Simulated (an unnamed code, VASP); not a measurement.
## Cross-check of TiTe2 between VASP and the unnamed code

Aim: how closely do two programs agree when they are given the same cell, functional and k mesh? The cell is taken from a series of runs on this material, whose earlier steps may have relaxed, scaled, displaced or heated it; both programs get it as it stands.

Main program and level: unnamed code; plane waves, with VASP 6.6.1 beside it; PBE.

## (1) The structure

The cell holds 3 atoms: 1 Ti and 2 Te. Cell: a = 3.829 Å, b = 3.773 Å, c = 30.424 Å, α = 90.0°, β = 90.0°, γ = 120.5°. Vacuum lies along c.

## (2) VASP: zone-centre phonons, PBE, pair 1

Second derivatives magnify differences that forces hide, and they need a tight electronic threshold.

Lines of VASP's logs that name or quote its potential files are left out.

Input file INCAR:

```
SYSTEM = TiTe2
PREC = Accurate
ENCUT = 500
EDIFF = 1E-08
NELM = 120
ISMEAR = 1
SIGMA = 0.2
LREAL = .FALSE.
ALGO = Normal
GGA = PE
NBANDS = 18
LASPH = .TRUE.
LORBIT = 11
LWAVE = .FALSE.
LCHARG = .FALSE.
ISIF = 2
LDIPOL = .TRUE.
IDIPOL = 3
DIPOL = 0.5 0.5 0.329
LVHAR = .TRUE.
IBRION = 8
GGA_COMPAT = .FALSE.
NELMDL = -8
KPAR = 2
```

Input file POSCAR:

```
TiTe2
1.0
    3.8290676623      0.0000000000      0.0000000000
   -1.9145338311      3.2510488906      0.0000000000
    0.0000000000      0.0000000000     30.4240000000
Ti Te
1 2
Direct
    0.0000000000      0.0000000000      0.3286878780
    0.3349740062      0.6699480123      0.3853996559
    0.6650259938      0.3300519877      0.2719761001
```

Input file KPOINTS:

```
Automatic mesh
0
Gamma
12 12 1
0 0 0
```

The projector-augmented-wave data sets are Ti_sv and Te (PBE family, release 64).

On the command line:

```console
$ mpirun -np 2 vasp_std
```

Numbers of over 12 decimals in the logs are rounded to 6 here.

Log:

```text
[banner, memory and clock lines left out]
running    2 mpi-ranks, on    1 nodes
 distrk:  each k-point on    1 cores,    2 groups
 distr:  one band on    1 cores,    1 groups

 POSCAR found type information on POSCAR TiTe
 POSCAR found :  2 types and       3 ions
 LDA part: xc-table for (Slater+PW92), standard interpolation
 POSCAR, INCAR and KPOINTS ok, starting setup
 FFT: planning ... GRIDC
 FFT: planning ... GRID_SOFT
 FFT: planning ... GRID
 WAVECAR not read
 entering main loop
       N       E                     dE             d eps       ncg     rms          rms(c)
DAV:   1     0.149117185025E+03    0.14912E+03   -0.98477E+03  1908   0.933E+02
DAV:   2     0.127574613184E+01   -0.14784E+03   -0.14455E+03  2044   0.220E+02
DAV:   3    -0.174761686970E+02   -0.18752E+02   -0.18650E+02  2866   0.714E+01
DAV:   4    -0.185266971745E+02   -0.10505E+01   -0.10462E+01  2146   0.168E+01
DAV:   5    -0.186405028469E+02   -0.11381E+00   -0.11374E+00  2470   0.422E+00
DAV:   6    -0.186414138592E+02   -0.91101E-03   -0.91092E-03  2210   0.501E-01
DAV:   7    -0.186414443963E+02   -0.30537E-04   -0.30536E-04  2434   0.788E-02
DAV:   8    -0.186414446223E+02   -0.22604E-06   -0.22594E-06  2170   0.777E-03    0.119E+01
DAV:   9    -0.187815809296E+02   -0.14014E+00   -0.41669E+01  1800   0.403E+01    0.168E+01
DAV:  10    -0.167104756641E+02    0.20711E+01   -0.48351E+01  1970   0.389E+01    0.659E+00
DAV:  11    -0.162938315875E+02    0.41664E+00   -0.14489E+00  1702   0.819E+00    0.293E+00
DAV:  12    -0.162015693171E+02    0.92262E-01   -0.12472E+00  2154   0.723E+00    0.172E+00
DAV:  13    -0.161932993776E+02    0.82699E-02   -0.41238E-01  1884   0.478E+00    0.103E+00
DAV:  14    -0.161805973933E+02    0.12702E-01   -0.10652E-01  1764   0.241E+00    0.314E-01
[...]
DAV:  26    -0.161800441832E+02   -0.45670E-05   -0.25780E-07  1844   0.248E-03    0.154E-03
DAV:  27    -0.161800448840E+02   -0.70083E-06   -0.97202E-09  1576   0.786E-04    0.109E-03
DAV:  28    -0.161800464644E+02   -0.15803E-05   -0.19432E-08  1392   0.668E-04    0.439E-04
DAV:  29    -0.161800467708E+02   -0.30644E-06   -0.14078E-09  1400   0.256E-04    0.337E-04
DAV:  30    -0.161800472975E+02   -0.52670E-06   -0.89797E-09  1442   0.298E-04    0.802E-05
DAV:  31    -0.161800473181E+02   -0.20586E-07    0.37900E-10  1304   0.115E-04    0.409E-05
DAV:  32    -0.161800473510E+02   -0.32911E-07    0.28356E-10  1188   0.109E-04    0.344E-05
DAV:  33    -0.161800473573E+02   -0.62773E-08    0.71368E-10  1002   0.529E-05
   1 F= -.16180047E+02 E0= -.16181315E+02  d E =0.380254E-02
 Linear response reoptimize wavefunctions to high precision
DAV:   1    -0.161800473598E+02   -0.25148E-08    0.75378E-10  1114   0.208E-05
DAV:   2    -0.161800473598E+02   -0.54570E-11    0.75653E-10   980   0.871E-06
 Linear response DOF=           6
 Linear response progress:
  Degree of freedom:   1/  6
       N       E                     dE             d eps       ncg     rms          rms(c)
RMM:   1    -0.746375373435E+00   -0.74638E+00    0.11305E+01  1568   0.135E+02
RMM:   2    -0.702776272933E+00    0.43599E-01   -0.44150E-01  2666   0.509E+00    0.209E-01
RMM:   3    -0.699974181133E+00    0.28021E-02   -0.23729E-02  3033   0.109E+00    0.108E-01
RMM:   4    -0.700309490538E+00   -0.33531E-03   -0.15666E-02  3571   0.487E-01    0.386E-02
RMM:   5    -0.701635402760E+00   -0.13259E-02   -0.93605E-04  3670   0.160E-01    0.179E-02
RMM:   6    -0.702211379826E+00   -0.57598E-03   -0.27754E-04  3525   0.746E-02    0.144E-02
RMM:   7    -0.702254229164E+00   -0.42849E-04   -0.52237E-05  3549   0.372E-02    0.258E-03
RMM:   8    -0.702224227135E+00    0.30002E-04   -0.19010E-05  3948   0.174E-02    0.104E-03
RMM:   9    -0.702245396606E+00   -0.21169E-04   -0.79472E-06  3937   0.841E-03    0.347E-04
RMM:  10    -0.702246063488E+00   -0.66688E-06   -0.62627E-06  4076   0.457E-03    0.224E-04
RMM:  11    -0.702255551729E+00   -0.94882E-05   -0.37363E-06  3890   0.285E-03    0.125E-04
[...]
Linear response progress:
  Degree of freedom:   3/  6
       N       E                     dE             d eps       ncg     rms          rms(c)
RMM:   1    -0.746576501043E+00   -0.74658E+00    0.22227E+01  1564   0.140E+02
RMM:   2    -0.746407489400E+00    0.16901E-03   -0.43068E-01  2778   0.422E+00    0.414E-01
RMM:   3    -0.717969018206E+00    0.28438E-01   -0.75384E-02  3064   0.133E+00    0.281E-01
RMM:   4    -0.713165689821E+00    0.48033E-02   -0.15579E-02  3063   0.532E-01    0.977E-02
RMM:   5    -0.713501990501E+00   -0.33630E-03   -0.17827E-03  3309   0.215E-01    0.497E-02
RMM:   6    -0.713728615730E+00   -0.22663E-03   -0.49772E-04  3666   0.986E-02    0.435E-02
RMM:   7    -0.714338646388E+00   -0.61003E-03   -0.18271E-04  3288   0.644E-02    0.194E-02
RMM:   8    -0.714381125462E+00   -0.42479E-04   -0.93784E-05  3480   0.411E-02    0.105E-02
RMM:   9    -0.714382677333E+00   -0.15519E-05   -0.45872E-05  3527   0.251E-02    0.471E-03
RMM:  10    -0.714505053321E+00   -0.12238E-03   -0.40694E-05  3382   0.196E-02    0.190E-03
RMM:  11    -0.714536819845E+00   -0.31767E-04   -0.26096E-05  3590   0.124E-02    0.169E-03
RMM:  12    -0.714583577544E+00   -0.46758E-04   -0.22970E-05  3422   0.108E-02    0.888E-04
RMM:  13    -0.714592434733E+00   -0.88572E-05   -0.18116E-05  3664   0.809E-03    0.416E-04
[...]
RMM:  25    -0.714587339762E+00   -0.64592E-07   -0.73123E-07  3360   0.204E-03    0.114E-04
RMM:  26    -0.714587466369E+00   -0.12661E-06   -0.11651E-06  3484   0.190E-03    0.114E-04
RMM:  27    -0.714587611536E+00   -0.14517E-06   -0.11887E-07  3558   0.177E-03    0.108E-04
 first order change of Fermi-energy   0.76756E-01
 force on displaced ion       1 direction 3 :  -0.000  -0.196 -25.527
 Linear response progress:
  Degree of freedom:   4/  6
       N       E                     dE             d eps       ncg     rms          rms(c)
RMM:   1    -0.429410709434E-01   -0.42941E-01    0.16322E-02  6400   0.107E+00
RMM:   2    -0.416612190536E-01    0.12799E-02   -0.41110E-03  5496   0.335E-01    0.709E-02
RMM:   3    -0.418485740529E-01   -0.18735E-03   -0.71391E-04  6116   0.124E-01    0.394E-02
RMM:   4    -0.419268833414E-01   -0.78309E-04   -0.14253E-04  6682   0.511E-02    0.312E-02
RMM:   5    -0.420662999341E-01   -0.13942E-03   -0.40150E-05  5958   0.344E-02    0.541E-03
RMM:   6    -0.420612707524E-01    0.50292E-05   -0.11686E-05  6288   0.152E-02    0.437E-03
RMM:   7    -0.420591070587E-01    0.21637E-05   -0.39252E-06  6299   0.802E-03    0.231E-03
RMM:   8    -0.420568477451E-01    0.22593E-05   -0.86733E-07  6521   0.422E-03    0.449E-04
RMM:   9    -0.420574102248E-01   -0.56248E-06   -0.46719E-06  7018   0.203E-03    0.276E-04
RMM:  10    -0.420575635107E-01   -0.15329E-06    0.18571E-06  7166   0.962E-04    0.109E-04
RMM:  11    -0.420576223713E-01   -0.58861E-07   -0.92687E-07  7066   0.511E-04    0.531E-05
RMM:  12    -0.420575490621E-01    0.73309E-07    0.74641E-07  7091   0.288E-04    0.181E-05
RMM:  13    -0.420575681759E-01   -0.19114E-07   -0.39743E-07  7156   0.165E-04    0.162E-05
RMM:  14    -0.420575834835E-01   -0.15308E-07    0.24447E-07  7080   0.977E-05    0.299E-06
RMM:  15    -0.420575843755E-01   -0.89197E-09   -0.21000E-07  7188   0.618E-05    0.296E-06
RMM:  16    -0.420575886064E-01   -0.42309E-08    0.11470E-07  7080   0.419E-05    0.110E-06
RMM:  17    -0.420575928599E-01   -0.42536E-08   -0.25716E-08  6876   0.319E-05    0.422E-07
 first order change of Fermi-energy  -0.78766E-03
 force on displaced ion       2 direction 1 :  -2.817  -0.001  -0.001
 Linear response progress:
  Degree of freedom:   5/  6
       N       E                     dE             d eps       ncg     rms          rms(c)
RMM:   1    -0.426747577350E-01   -0.42675E-01    0.13238E-02  3737   0.107E+00
RMM:   2    -0.412039513935E-01    0.14708E-02   -0.40500E-03  3219   0.334E-01    0.694E-02
RMM:   3    -0.413897009867E-01   -0.18575E-03   -0.70869E-04  3551   0.125E-01    0.381E-02
RMM:   4    -0.414691307784E-01   -0.79430E-04   -0.14698E-04  3727   0.554E-02    0.306E-02
RMM:   5    -0.415480632499E-01   -0.78932E-04   -0.44385E-05  3220   0.454E-02    0.276E-02
RMM:   6    -0.416004477230E-01   -0.52384E-04   -0.22143E-05  3078   0.361E-02    0.473E-03
RMM:   7    -0.415974875207E-01    0.29602E-05   -0.85352E-06  3978   0.143E-02    0.287E-03
RMM:   8    -0.415948762338E-01    0.26113E-05   -0.24919E-06  4027   0.533E-03    0.994E-04
RMM:   9    -0.415943355546E-01    0.54068E-06   -0.15919E-06  3992   0.246E-03    0.312E-04
RMM:  10    -0.415941514331E-01    0.18412E-06   -0.22054E-06  4114   0.119E-03    0.213E-04
RMM:  11    -0.415942432812E-01   -0.91848E-07    0.75455E-07  3993   0.647E-04    0.634E-05
RMM:  12    -0.415942668511E-01   -0.23570E-07   -0.34771E-07  4164   0.361E-04    0.417E-05
RMM:  13    -0.415942384216E-01    0.28430E-07    0.16848E-07  4136   0.206E-04    0.130E-05
RMM:  14    -0.415942357432E-01    0.26783E-08   -0.26243E-07  4245   0.124E-04    0.783E-06
RMM:  15    -0.415942510607E-01   -0.15317E-07    0.56777E-08  4102   0.801E-05    0.360E-06
RMM:  16    -0.415942473287E-01    0.37320E-08   -0.11390E-07  4180   0.569E-05    0.259E-06
RMM:  17    -0.415942567551E-01   -0.94265E-08   -0.12395E-07  3951   0.448E-05    0.133E-06
RMM:  18    -0.415942633260E-01   -0.65709E-08   -0.80142E-08  3937   0.384E-05    0.254E-06
 first order change of Fermi-energy  -0.70828E-03
 force on displaced ion       2 direction 2 :  -0.000  -2.802  -0.131
 Linear response progress:
  Degree of freedom:   6/  6
       N       E                     dE             d eps       ncg     rms          rms(c)
RMM:   1    -0.105424568991E+00   -0.10542E+00   -0.70297E-02  3313   0.216E+00
RMM:   2    -0.789039997017E-01    0.26521E-01   -0.21790E-02  3232   0.554E-01    0.267E-01
RMM:   3    -0.745444077535E-01    0.43596E-02   -0.15452E-02  3163   0.456E-01    0.162E-01
RMM:   4    -0.732854050004E-01    0.12590E-02   -0.19176E-03  2949   0.283E-01    0.869E-02
RMM:   5    -0.732169864094E-01    0.68419E-04   -0.51851E-04  3072   0.157E-01    0.607E-02
RMM:   6    -0.732677808311E-01   -0.50794E-04   -0.17990E-04  3318   0.786E-02    0.392E-02
RMM:   7    -0.733882078905E-01   -0.12043E-03   -0.56349E-05  3716   0.394E-02    0.113E-02
RMM:   8    -0.734613903914E-01   -0.73183E-04   -0.18064E-05  3782   0.200E-02    0.319E-03
RMM:   9    -0.735239583093E-01   -0.62568E-04   -0.81828E-06  3604   0.104E-02    0.234E-03
RMM:  10    -0.735408820800E-01   -0.16924E-04   -0.45813E-06  3879   0.508E-03    0.187E-03
RMM:  11    -0.735544197761E-01   -0.13538E-04   -0.83496E-07  3799   0.277E-03    0.954E-04
RMM:  12    -0.735735242532E-01   -0.19104E-04   -0.20917E-06  3387   0.267E-03    0.781E-04
RMM:  13    -0.735775646199E-01   -0.40404E-05   -0.64236E-07  3663   0.122E-03    0.295E-04
RMM:  14    -0.735820864170E-01   -0.45218E-05   -0.17306E-06  3520   0.108E-03    0.914E-05
[...]
RMM:  27    -0.735794685766E-01   -0.16939E-07   -0.33653E-07  2935   0.321E-05    0.181E-06
RMM:  28    -0.735794908455E-01   -0.22269E-07   -0.64249E-08  2753   0.319E-05    0.132E-06
RMM:  29    -0.735795028187E-01   -0.11973E-07   -0.31911E-07  2607   0.317E-05    0.882E-07
RMM:  30    -0.735795147129E-01   -0.11894E-07   -0.16437E-07  2515   0.317E-05    0.302E-07
RMM:  31    -0.735795141704E-01    0.54243E-09   -0.27592E-07  1836   0.314E-05    0.456E-07
RMM:  32    -0.735795159673E-01   -0.17968E-08   -0.17544E-07  1866   0.313E-05    0.374E-07
RMM:  33    -0.735795161575E-01   -0.19024E-09   -0.25926E-07  1710   0.313E-05    0.503E-07
RMM:  34    -0.735795159199E-01    0.23757E-09   -0.88016E-08  1542   0.313E-05    0.243E-07
 first order change of Fermi-energy   0.23856E+00
 force on displaced ion       2 direction 3 :  -0.000  -0.142  -2.586
 Linear response finished
```

Parts of OUTCAR (step 2):

```text
ion  position               nearest neighbor table
   1  0.000  0.000  0.329-   3 2.78   2 2.78   3 2.79   2 2.79   3 2.79   2 2.79
   2  0.335  0.670  0.385-   1 2.78   1 2.79   1 2.79
   3  0.665  0.330  0.272-   1 2.78   1 2.79   1 2.79

  LATTYP: Found a base centered orthorhombic cell.
 ALAT       =     3.8290676623
 B/A-ratio  =     1.6980890271
 C/A-ratio  =     7.9455373170

 Subroutine GETGRP returns: Found  4 space group operations
 (whereof  2 operations were pure point group operations)

The static configuration has the point symmetry C_1h.
 The point group associated with its full space group is C_2h.

 Found     43 irreducible k-points:

   k-points           NKPTS =     43   k-points in BZ     NKDIM =     43   number of bands    NBANDS=     18

   dimension x,y,z NGX =    28 NGY =   28 NGZ =  224
   dimension x,y,z NGXF=    56 NGYF=   56 NGZF=  448

   ENCUT  =  500.0 eV  36.75 Ry    6.06 a.u.   6.98  6.88 55.47*2*pi/ulx,y,z

   NELECT =      24.0000    total number of electrons

 k-points in reciprocal lattice and weights: Automatic mesh
   0.00000000  0.00000000  0.00000000       0.007
   0.08333333  0.00000000  0.00000000       0.028
   0.16666667  0.00000000  0.00000000       0.028
   0.25000000  0.00000000  0.00000000       0.028
   0.33333333 -0.00000000  0.00000000       0.028
   0.41666667  0.00000000  0.00000000       0.028
   0.50000000  0.00000000  0.00000000       0.014
   0.00000000  0.08333333  0.00000000       0.014
   0.08333333  0.08333333  0.00000000       0.028
[...]
0.16666667  0.41666667  0.00000000       0.014
   0.00000000  0.50000000  0.00000000       0.007

 dipolmoment           0.000000      0.000000     -0.000000 electrons x Angstroem

 average (electrostatic) potential at core
       1 -84.0761       2 -96.4292       3 -96.4292

  Total       -0.6813971     -0.1685161      0.0175633     -0.0000000     -0.0004766     -0.0000000
  in kB       -2.8825575     -0.7128844      0.0742993     -0.0000000     -0.0020162     -0.0000000
  external PRESSURE =      -1.1737142 kB  Pullay stress =       0.0000000 kB

  energy-cutoff  :      500.00
  volume of cell :      378.73
      direct lattice vectors                 reciprocal lattice vectors
     3.829067662  0.000000000  0.000000000     0.261160180  0.153796518  0.000000000
    -1.914533831  3.251048891  0.000000000     0.000000000  0.307593036  0.000000000
     0.000000000  0.000000000 30.424000000     0.000000000  0.000000000  0.032868788

 POSITION                                       TOTAL-FORCE (eV/Angst)
 -----------------------------------------------------------------------------------
      0.00000      0.00000     10.00000         0.000000     -0.000000      0.000000
      0.00000      2.17803     11.72540        -0.000000     -0.000092      0.008836
      1.91453      1.07302      8.27460         0.000000      0.000092     -0.008836
 -----------------------------------------------------------------------------------
    total drift:                                0.000000      0.000000     -0.000058

 Eigenvectors and eigenvalues of the dynamical matrix
 ----------------------------------------------------

   1 f  =   11.558916 THz    72.626814 2PiTHz  385.563951 cm-1    47.803816 meV
             X         Y         Z           dx          dy          dz
      0.000000  0.000000 10.000000     0.000000    0.011295    0.988337
      0.000000  2.178034 11.725399    -0.000000   -0.003524   -0.107327
      1.914534  1.073015  8.274601    -0.000000   -0.003524   -0.107327

   2 f  =    4.444194 THz    27.923694 2PiTHz  148.242352 cm-1    18.379701 meV
             X         Y         Z           dx          dy          dz
      0.000000  0.000000 10.000000     0.917748    0.000000   -0.000000
      0.000000  2.178034 11.725399    -0.280837   -0.000000   -0.000000
      1.914534  1.073015  8.274601    -0.280837   -0.000000   -0.000000

   3 f  =    4.354887 THz    27.362562 2PiTHz  145.263395 cm-1    18.010357 meV
             X         Y         Z           dx          dy          dz
      0.000000  0.000000 10.000000     0.000000   -0.916073    0.015174
      0.000000  2.178034 11.725399    -0.000000    0.283085    0.012369
      1.914534  1.073015  8.274601    -0.000000    0.283085    0.012369

   4 f  =    3.975974 THz    24.981778 2PiTHz  132.624201 cm-1    16.443298 meV
             X         Y         Z           dx          dy          dz
      0.000000  0.000000 10.000000    -0.000000    0.000000    0.000000
      0.000000  2.178034 11.725399    -0.000000   -0.018811   -0.706857
      1.914534  1.073015  8.274601     0.000000    0.018811    0.706857

   5 f  =    2.772534 THz    17.420347 2PiTHz   92.481789 cm-1    11.466275 meV
             X         Y         Z           dx          dy          dz
      0.000000  0.000000 10.000000    -0.000000    0.000000   -0.000000
      0.000000  2.178034 11.725399     0.000000    0.706857   -0.018811
      1.914534  1.073015  8.274601    -0.000000   -0.706857    0.018811

   6 f  =    2.770437 THz    17.407167 2PiTHz   92.411818 cm-1    11.457600 meV
             X         Y         Z           dx          dy          dz
      0.000000  0.000000 10.000000    -0.000000   -0.000000   -0.000000
      0.000000  2.178034 11.725399     0.707107   -0.000000    0.000000
      1.914534  1.073015  8.274601    -0.707107    0.000000   -0.000000

   7 f/i=    0.001457 THz     0.009154 2PiTHz    0.048596 cm-1     0.006025 meV
             X         Y         Z           dx          dy          dz
      0.000000  0.000000 10.000000     0.397164   -0.000000   -0.000000
      0.000000  2.178034 11.725399     0.648946   -0.000000   -0.000000
      1.914534  1.073015  8.274601     0.648946   -0.000000    0.000000

   8 f/i=    0.014201 THz     0.089226 2PiTHz    0.473685 cm-1     0.058729 meV
             X         Y         Z           dx          dy          dz
      0.000000  0.000000 10.000000     0.000000    0.400453    0.000058
      0.000000  2.178034 11.725399     0.000000    0.647934    0.000066
      1.914534  1.073015  8.274601     0.000000    0.647934    0.000066

   9 f/i=    3.032185 THz    19.051777 2PiTHz  101.142789 cm-1    12.540102 meV
             X         Y         Z           dx          dy          dz
      0.000000  0.000000 10.000000    -0.000000   -0.017912   -0.151527
      0.000000  2.178034 11.725399     0.000000    0.005613   -0.698805
      1.914534  1.073015  8.274601     0.000000    0.005613   -0.698805

 ELASTIC MODULI CONTR FROM IONIC RELAXATION (kBar)
 Direction    XX          YY          ZZ          XY          YZ          ZX
 --------------------------------------------------------------------------------
 XX         -61.9810    -44.2773   -106.7438     -0.0000     30.3911      0.0000
 YY         -44.2773    -65.1958   -109.1175     -0.0000    -35.1192     -0.0000
 ZZ        -106.7438   -109.1175   -216.0096     -0.0000     -3.3006     -0.0000
 XY          -0.0000     -0.0000     -0.0000    -11.8971     -0.0000     32.1069
 YZ          30.3911    -35.1192     -3.3006     -0.0000   -111.1201     -0.0000
 ZX           0.0000     -0.0000     -0.0000     32.1069     -0.0000    -86.6471
 --------------------------------------------------------------------------------

 vacuum level on the upper side and lower side of the slab         2.468         2.468
```

This run has no spin polarisation, so a moment on Ti, if there is one, isn't seen. Energies printed during the response cycles are not total energies of the cell.

## Going back: the dipole correction in a response run

The input of VASP's phonon run in step 2 combines linear response (IBRION = 8) with the dipole correction (LDIPOL). VASP doesn't warn of that, but in this version the combination can spoil the modes that move atoms along the normal. The modes show it: a free slab can be moved in any direction at no cost, so three of them must be zero, yet only two lie within 10 cm⁻¹ of zero.

The rerun leaves the dipole correction out. Changes to INCAR:

```diff
-LDIPOL = .TRUE.
-IDIPOL = 3
-DIPOL = 0.5 0.5 0.329
-LVHAR = .TRUE.
-KPAR = 2
+KPAR = 8
```

KPAR shares the k points among the ranks. Before and after:

| run | LDIPOL |
| --- | --- |
| first run | on |
| rerun | off |
| finite displacements | on |

The modes in cm⁻¹, with imaginary ones negative and each column sorted, so that a row need not be the same vibration throughout:

| no. | first run | rerun | finite displacements |
| --- | --- | --- | --- |
| 1 | -101.1 | -0.5 | -0.2 |
| 2 | -0.5 | 0.0 | -0.1 |
| 3 | 0.0 | 0.0 | 0.0 |
| 4 | 92.4 | 92.4 | 92.3 |
| 5 | 92.5 | 92.5 | 92.6 |
| 6 | 132.6 | 132.6 | 132.6 |
| 7 | 145.3 | 145.0 | 144.9 |
| 8 | 148.2 | 148.1 | 147.8 |
| 9 | 385.6 | 255.5 | 255.4 |

Finite displacements (IBRION = 6) are an independent check, and do work with the dipole correction. Row by row, the rerun and that check differ by at most 0.4 cm⁻¹. The first run was on 2 MPI ranks of AMD EPYC 9R45 (Zen 5), shared host. The new runs used another build of VASP 6.6.1, on 8 MPI ranks of AMD EPYC (Zen 3) in a virtual machine, shared host.

Row by row, the first run and the rerun differ most at no. 1 (-101.1 against -0.5 cm⁻¹) and no. 9 (385.6 against 255.5 cm⁻¹). These values supersede the first ones. Other numbers and conclusions above still rest on the first settings, and may be off too.

(Part 1 of 2 ends here.)

[Lines on the potential files, build, host, timing and source positions are cut from VASP's logs without a mark.]

[Logs are printed without paths, hosts, clocks, repeated set-up lines and the standing remarks that a program may print on its own settings, such as how far it seeks lower states.]

[Hosts, paths, dates, database ids (printed as entryN), source tags and the programs' standing remarks are cut or masked in the printed files.]

[VASP runs that did not converge can be left out without a line of their own.]
